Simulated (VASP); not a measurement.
Crystal: MgO.

```
CELL_PARAMETERS angstrom
3.02616 0.00000 0.00000
-1.51308 2.62073 0.00000
0.00000 0.00000 2.76007
ATOMIC_POSITIONS crystal
Mg 0.00000 0.00000 0.00000
O 0.33333 0.66667 0.50000
```

This cell differs from its parent crystal: strain +0.030 along x and y, +0.030 along z.

Base run:

| Property | Result |
| --- | --- |
| Program | VASP 6.6.1 |
| Functional | LDA |
| Potentials or basis | VASP PAW LDA potentials, release 64 (Mg_sv, O) |
| Cutoff | 600 eV |
| k mesh | 9 × 9 × 8 |
| Occupations | gaussian, width 0.05 eV |
| Spin | no spin polarisation |

Its results: band gap on the k mesh 2.35 eV, indirect (least direct gap 2.73 eV); pressure -18.1 GPa.

**Question.** The run is repeated on the same cell with these changes: potentials or basis from VASP PAW LDA potentials, release 64 (Mg_sv, O) to VASP PAW LDA potentials, release 64 (Mg, O); cutoff from 600 eV to 520 eV; further incar settings from ALGO = Normal; EDIFF = 1e-06; NBANDS = 15 to ALGO = Normal; EDIFF = 1e-06; NBANDS = 11; valence electrons from 16 to 8. What comes out?

**Answer.** Band gap on the k mesh 2.32 eV, indirect (least direct gap 2.71 eV); pressure -19.5 GPa.

Caveats: the cutoff is under 1.25 times the usual one of these potentials, so pressure, stress and relaxed cells hold a basis-set (Pulay) error (some runs).

A k mesh can miss the band edges.

A second look at the settings:

There is a fault in the input of one of the VASP runs behind these results (MgO, LDA, 9×9×8 mesh, Mg_sv). ENCUT = 600 eV leaves little margin over the default cutoff (ENMAX) of the Mg_sv potential. An incomplete basis shows most in the stress, where it acts as a false pressure (Pulay stress), and so also in a relaxed cell. The usual choice for stresses is about 1.3 times the largest ENMAX.

So the calculation was run again with this line in the INCAR, all else as before:

```
ENCUT = 650
```

|  | first run | second run |
| --- | --- | --- |
| pressure (GPa) | -18.12 | -18.42 |
| gap on the k mesh (eV) | 2.35 | 2.35 |

With the change the pressure falls by 0.30 GPa. As far as this setting goes, the second run's values are the better ones. The other settings and the input cell are as before, and weren't tested.

Both runs used VASP 6.6.1, the later one in a build with local bug fixes that don't change this comparison. The second took 8.5 s on one core of an Intel Xeon 6975P-C, on a shared host.

Command line of the runs: `mpirun -np 1 vasp_std > vasp.out`
